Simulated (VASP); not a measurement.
# Sb3I2 (Pm-3m) in VASP: notebook

The runs below take Sb3I2 through relaxation of cell and atoms, with PBE.

All numbers are computed with VASP 6.6.1; they aren't measurements. Logs are shortened: lines on timing, memory, paths and dates and some standing lists are left out, and cuts for length are marked.

## Step 1: The structure

The structure is cubic, space group Pm-3m (No. 221). Conventional cell: a = 5.873 Å, b = 5.873 Å, c = 5.873 Å, α = 90.00°, β = 90.00°, γ = 90.00°. Sb (site symmetry 4/mmm) has 2 I at 2.94 Å as nearest neighbours. I (site symmetry m-3m) is surrounded by 6 Sb at 2.94 Å. I (site symmetry m-3m) has 12 Sb at 4.15 Å as nearest neighbours.

The cell was built by a generator and needn't be a form met in nature.

## Step 2: Relaxation of cell and atoms, PBE, target pressure 2 GPa, at which the enthalpy is minimised

Contents of INCAR:

```
  PREC = Accurate
  ENCUT = 600
  EDIFF = 1E-6
  ISMEAR = -1
  SIGMA = 0.05
  LREAL = F
  LASPH = T
  NELM = 100
  ALGO = Fast
  ISIF = 3
  LWAVE = F
  LCHARG = F
  GGA = PE
  IBRION = 2
  NSW = 40
  EDIFFG = -0.01
  PSTRESS = 20
```

Contents of KPOINTS:

```
Automatic mesh
0
Gamma
  4 4 4
```

Contents of POSCAR:

```
Sb3I2
1.0
    5.8734900000      0.0000000000      0.0000000000
    0.0000000000      5.8734900000      0.0000000000
    0.0000000000      0.0000000000      5.8734900000
Sb I
3 2
Direct
    0.5000000000      0.0000000000      0.0000000000
    0.0000000000      0.5000000000      0.0000000000
    0.0000000000      0.0000000000      0.5000000000
    0.0000000000      0.0000000000      0.0000000000
    0.5000000000      0.5000000000      0.5000000000
```

Potentials or basis: VASP PAW PBE potentials, release 64 (Sb, I).

The run is started by

```console
$ cat potpaw_PBE.64/Sb/POTCAR potpaw_PBE.64/I/POTCAR > POTCAR
$ mpirun -np 1 vasp_std > vasp.out
```

OUTCAR:

```text
PREC = Accurate
   ENCUT = 600
   EDIFF = 1E-6
   ISMEAR = -1
   LREAL = F
   LASPH = T
   NELM = 100
   ISIF = 3
   GGA = PE
   IBRION = 2
   NSW = 40
   EDIFFG = -0.01
   PSTRESS = 20

 ion  position               nearest neighbor table
   1  0.500  0.000  0.000-   4 2.94   4 2.94
   2  0.000  0.500  0.000-   4 2.94   4 2.94
   3  0.000  0.000  0.500-   4 2.94   4 2.94
   4  0.000  0.000  0.000-   1 2.94   2 2.94   3 2.94   3 2.94   2 2.94   1 2.94
   5  0.500  0.500  0.500-

  LATTYP: Found a simple cubic cell.
 ALAT       =     5.8734900000

  Lattice vectors:

 A1 = (   5.8734900000,   0.0000000000,   0.0000000000)
 A2 = (   0.0000000000,   5.8734900000,   0.0000000000)
 A3 = (   0.0000000000,   0.0000000000,   5.8734900000)

Analysis of symmetry for initial positions (statically):
=====================================================================
 Subroutine PRICEL returns:
 Original cell was already a primitive cell.

 Routine SETGRP: Setting up the symmetry group for a
 simple cubic supercell.

 Subroutine GETGRP returns: Found 48 space group operations
 (whereof 48 operations were pure point group operations)
 out of a pool of 48 trial point group operations.

The static configuration has the point symmetry O_h .

Analysis of symmetry for dynamics (positions and initial velocities):
=====================================================================
 Subroutine PRICEL returns:
 Original cell was already a primitive cell.

 Routine SETGRP: Setting up the symmetry group for a
 simple cubic supercell.

 Subroutine GETGRP returns: Found 48 space group operations
 (whereof 48 operations were pure point group operations)
 out of a pool of 48 trial point group operations.

The dynamic configuration has the point symmetry O_h .

 Subroutine INISYM returns: Found 48 space group operations
 (whereof 48 operations are pure point group operations),
 and found     1 'primitive' translations

----------------------------------------------------------------------------------------

                                     Primitive cell

  volume of cell :     202.6230

  direct lattice vectors                    reciprocal lattice vectors
[... 61 lines left out ...]
   number of dos      NEDOS =    301   number of ions     NIONS =      5
   total plane-waves  NPLWV = 110592
   dimension x,y,z NGX =    48 NGY =   48 NGZ =   48
   dimension x,y,z NGXF=    96 NGYF=   96 NGZF=   96
   ions per type =               3   2
   NGX,Y,Z   is equivalent  to a cutoff of  13.59, 13.59, 13.59 a.u.
   NGXF,Y,Z  is equivalent  to a cutoff of  27.17, 27.17, 27.17 a.u.
 SYSTEM =  unknown system
   PREC   = accura    normal or accurate (medium, high low for compatibility)
   ISTART =      0    job   : 0-new  1-cont  2-samecut
   ICHARG =      2    charge: 1-file 2-atom 10-const
   ISPIN  =      1    spin polarized calculation?
   LNONCOLLINEAR =      F non collinear calculations
   LSORBIT =      F    spin-orbit coupling
   LASPH  =      T    aspherical Exc in radial PAW
   ENCUT  =  600.0 eV  44.10 Ry    6.64 a.u.  11.73 11.73 11.73*2*pi/ulx,y,z
   NELM   =    100;   NELMIN=  2; NELMDL= -5     # of ELM steps
   EDIFF  = 0.1E-05   stopping-criterion for ELM
   LREAL  =      F    real-space projection
   EDIFFG = -.1E-01   stopping-criterion for IOM
   NSW    =     40    number of steps for IOM
   IBRION =      2    ionic relax: 0-MD 1-quasi-New 2-CG
   NFREE  =      1    steps in history (QN), initial steepest desc. (CG)
   ISIF   =      3    stress and relaxation
   ISYM   =      2    0-nonsym 1-usesym 2-fastsym
   POTIM  = 0.5000    time-step for ionic-motion
   TEBEG  =    0.0;   TEEND  =   0.0 temperature during run
   PSTRESS=   20.0 pullay stress
   NELECT =      29.0000    total number of electrons
   NUPDOWN=      -1.0000    fix difference up-down
   EMIN   =  10.00;   EMAX   =-10.00  energy-range for DOS
   EFERMI =   0.00;   METHOD = LEGACY
   ISMEAR =    -1;   SIGMA  =   0.05  broadening in eV -4-tet -1-fermi 0-gaus
   EFERMI_NEDOS =   21; number of points for ismear=-14 and -15
   IALGO  =     68    algorithm
   IMIX   =      4    mixing-type and parameters
     AMIX     =   0.40;   BMIX     =  1.00
     AMIX_MAG =   1.60;   BMIX_MAG =  1.00
  volume/ion in A,a.u.               =      40.52       273.47
  Fermi-wavevector in a.u.,A,eV,Ry     =   0.856337  1.618242  9.977325  0.733313
  Thomas-Fermi vector in A             =   1.973223
   LORBIT       =      0    0 simple, 1 ext, 2 COOP (PROOUT), +10 PAW based schemes
   GGA     = PE    functional components
   LHFCALC =     F    Hartree Fock is set to
   AEXX    =    0.0000 exact exchange contribution
   IVDW    =     0    specifies the selected vdW correction
   LEPSILON=     F    determine dielectric tensor
   LRPA    =     F    only Hartree local field effects (RPA)
 conjugate gradient relaxation of ions
 non-spin polarized calculation
 RMM-DIIS sequential band-by-band and
  energy-cutoff  :      600.00
  volume of cell :      202.62
 maximum number of plane-waves:      6816
 NGX is ok and might be reduce to    48
   NGX = 23   NGY = 23   NGZ = 23

--------------------------------------- Ionic step        1  -------------------------------------------

 number of electron      28.9999996 magnetization

 Free energy of the ion-electron system (eV)
  ---------------------------------------------------
  entropy T*S    EENTRO =        -0.06875941
  ext. energy  EPLUGINS =         0.00000000
  ---------------------------------------------------
  free energy    TOTEN  =       -10.52654578 eV

  energy without entropy =      -10.45778637  energy(sigma->0) =      -10.49216608

------------------------ aborting loop because EDIFF is reached ----------------------------------------

  FORCE on cell =-STRESS in cart. coord.  units (eV):
  Direction    XX          YY          ZZ          XY          YZ          ZX
  --------------------------------------------------------------------------------------
  -------------------------------------------------------------------------------------
  Total        0.5486318      0.5486318      0.5486318     -0.0000000     -0.0000000      0.0000000
  in kB        4.3381326      4.3381326      4.3381326     -0.0000000     -0.0000000      0.0000000
  external PRESSURE =     -15.6618674 kB  Pullay stress =      20.0000000 kB
[... 69 lines left out ...]
--------------------------------------- Ionic step        3  -------------------------------------------

 number of electron      29.0000003 magnetization

 Free energy of the ion-electron system (eV)
  ---------------------------------------------------
  entropy T*S    EENTRO =        -0.06526270
  ext. energy  EPLUGINS =         0.00000000
  ---------------------------------------------------
  free energy    TOTEN  =       -10.44867375 eV

  energy without entropy =      -10.38341105  energy(sigma->0) =      -10.41604240

 E-fermi :   4.2893     XC(G=0):  -8.5389

 val. band max:        4.2890754518   @ k =   0.5000   0.2500   0.2500
 cond. band min:       4.2975190677   @ k =   0.5000   0.0000   0.0000
 fundamental gap:      0.0084436160
 Fermi energy:         4.2893004026

 k-point     1 :       0.0000    0.0000    0.0000
  band No.  band energies     occupation
      1     -10.9162      2.00000
      2      -7.5836      2.00000
      3      -3.9763      2.00000
      4      -3.9763      2.00000
      5      -3.4769      2.00000
      6      -2.0781      2.00000
[... 235 lines left out ...]
  energy  without entropy=      -10.3834110478  energy(sigma->0) =      -10.41604240

  enthalpy is  TOTEN    =        -8.0510079643 eV   P V=        2.3976657839

 reached required accuracy - stopping structural energy minimisation
```

Wall time 72 s (1 thread of Intel Xeon Platinum 8488C (Sapphire Rapids), shared host); peak memory 0.35 GiB.

Results:

* Free energy: -10.4487 eV
* Relaxed volume: 38.41 Å³/atom
* Relaxed cell: a = 5.770 Å, b = 5.770 Å, c = 5.770 Å, α = 90.00°, β = 90.00°, γ = 90.00°
* Space group after relaxing (to 0.05 Å): Pm-3m (No. 221)
* Energy change on relaxing (the enthalpy is what falls): +15.6 meV/atom
* Ionic steps: 3
* Pressure after relaxing: 2.0 GPa
* Band gap on the k mesh: none (metal or under the smearing width)

Step by step:
| step | energy change (eV) | largest force (eV/Å) | pressure (GPa) | volume (Å³) |
| --- | --- | --- | --- | --- |
| 1 | 0.0000 | 0.0000 | 0.43 | 202.62 |
| 2 | 0.0888 | 0.0000 | 2.15 | 191.23 |
| 3 | 0.0779 | 0.0000 | 2.00 | 192.07 |

Final structure:
```
Sb I
1.0
     5.76974    0.00000    0.00000
     0.00000    5.76974    0.00000
     0.00000    0.00000    5.76974
Sb I
3 2
Direct
  0.50000 0.00000 0.00000
  0.00000 0.50000 0.00000
  0.00000 0.00000 0.50000
  0.00000 0.00000 0.00000
  0.50000 0.50000 0.50000
```

Levels at points of the mesh, in eV from the Fermi level:
```csv
k point,band 10,band 11,band 12,band 13,band 14,band 15,band 16,band 17,band 18
"(0.00, 0.00, 0.00)",-2.13,-2.13,0.15,0.15,0.15,0.94,0.94,0.94,3.64
"(0.50, 0.00, 0.00)",-2.22,-1.72,-0.38,-0.17,-0.15,0.01,0.01,0.02,0.02
"(0.50, 0.50, 0.00)",-2.29,-2.10,-1.79,-0.79,-0.79,-0.45,-0.02,0.82,0.82
"(0.50, 0.50, 0.50)",-2.33,-2.33,-0.42,-0.42,-0.07,-0.07,-0.07,0.26,1.58
```

Caveat: the cell is relaxed towards a set pressure, so the enthalpy falls and the energy may rise; an odd number of electrons without spin polarisation forces a metal; a magnetic or distorted state may lie lower.

## Step 3: Relaxation of cell and atoms, PBE, target pressure 5 GPa, at which the enthalpy is minimised

Changes to INCAR since step 2:

```diff
@@ -16,2 +16,2 @@
   EDIFFG = -0.01
-  PSTRESS = 20
+  PSTRESS = 50
```

KPOINTS is that of step 2.

POSCAR is that of step 2.

Potentials or basis: VASP PAW PBE potentials, release 64 (Sb, I).

The run is started by

```console
$ cat potpaw_PBE.64/Sb/POTCAR potpaw_PBE.64/I/POTCAR > POTCAR
$ mpirun -np 1 vasp_std > vasp.out
```

Wall time 84 s (1 thread of Intel Xeon Platinum 8488C (Sapphire Rapids), shared host); peak memory 0.36 GiB.

It converged, with:

| Item | Value |
| --- | --- |
| Free energy | -10.1497 eV |
| Relaxed volume | 35.59 Å³/atom |
| Relaxed cell | a = 5.625 Å, b = 5.625 Å, c = 5.625 Å, α = 90.00°, β = 90.00°, γ = 90.00° |
| Space group after relaxing (to 0.05 Å) | Pm-3m (No. 221) |
| Energy change on relaxing (the enthalpy is what falls) | +75.4 meV/atom |
| Ionic steps | 3 |
| Pressure after relaxing | 5.0 GPa |

Step by step:
| step | energy change (eV) | largest force (eV/Å) | pressure (GPa) | volume (Å³) |
| --- | --- | --- | --- | --- |
| 1 | 0.0000 | 0.0000 | 0.43 | 202.62 |
| 2 | 0.6529 | 0.0000 | 7.16 | 170.61 |
| 3 | 0.3768 | 0.0000 | 4.99 | 177.94 |

Final structure:
```
CELL_PARAMETERS angstrom
5.62462 0.00000 0.00000
0.00000 5.62462 0.00000
0.00000 0.00000 5.62462
ATOMIC_POSITIONS crystal
Sb 0.50000 0.00000 0.00000
Sb 0.00000 0.50000 0.00000
Sb 0.00000 0.00000 0.50000
I 0.00000 0.00000 0.00000
I 0.50000 0.50000 0.50000
```

Levels at points of the mesh, in eV from the Fermi level:
| k point | band 12 | band 13 | band 14 | band 15 | band 16 | band 17 |
| --- | --- | --- | --- | --- | --- | --- |
| (0.00, 0.00, 0.00) | 0.11 | 0.11 | 0.11 | 1.05 | 1.05 | 1.05 |
| (0.50, 0.00, 0.00) | -0.52 | -0.20 | -0.11 | -0.04 | -0.04 | -0.01 |
| (0.50, 0.50, 0.00) | -2.00 | -0.97 | -0.97 | -0.53 | 0.07 | 0.93 |
| (0.50, 0.50, 0.50) | -0.50 | -0.50 | -0.06 | -0.06 | -0.06 | 0.47 |

Caveat: the cell is relaxed towards a set pressure, so the enthalpy falls and the energy may rise; the bands computed are all filled at some k points, so no gap is given. The run has no spin-orbit coupling, so splittings on I, Sb are missing.

The «fundamental gap» in VASP's log is the distance between the sampled levels on either side of the Fermi energy, which even a metal has on a finite mesh.

Follow-up:

There is a warning in the output of the VASP runs behind these results:

```
Your highest band is occupied at some k-points! Unless you are
performing a calculation for an insulator or semiconductor, without
unoccupied bands, you have included TOO FEW BANDS!! Please increase
the parameter NBANDS in file INCAR to ensure that the highest band
is unoccupied at all k-points. It is always recommended to include
a few unoccupied bands to accelerate the convergence of
molecular-dynamics runs (even for insulators or semiconductors),
since the presence of unoccupied bands improves wavefunction
prediction and helps to suppress 'band-crossings'.
```

With so few bands the highest one wasn't always empty. A run without an empty band can't tell whether further states should be occupied, and if they should, its results are off.

The runs in the next table were repeated with the change shown and all else as before. The warning no longer appears.

| run | change | quantity | first run | second run |
| --- | --- | --- | --- | --- |
| Sb3I2, PBE, 4×4×4 mesh, PSTRESS 20 | NBANDS default → 26 | energy per atom, σ → 0 (eV) | -2.0832 | -2.0833 |
| Sb3I2, PBE, 4×4×4 mesh, PSTRESS 50 | NBANDS default → 26 | energy per atom, σ → 0 (eV) | -2.0248 | -2.0248 |

The values in the table hardly move, which could only be known by checking.

All runs used VASP 6.6.1, the later ones in a build with local bug fixes. The second runs took 102 s to 123 s each on one core of an Intel Xeon, on a shared host.
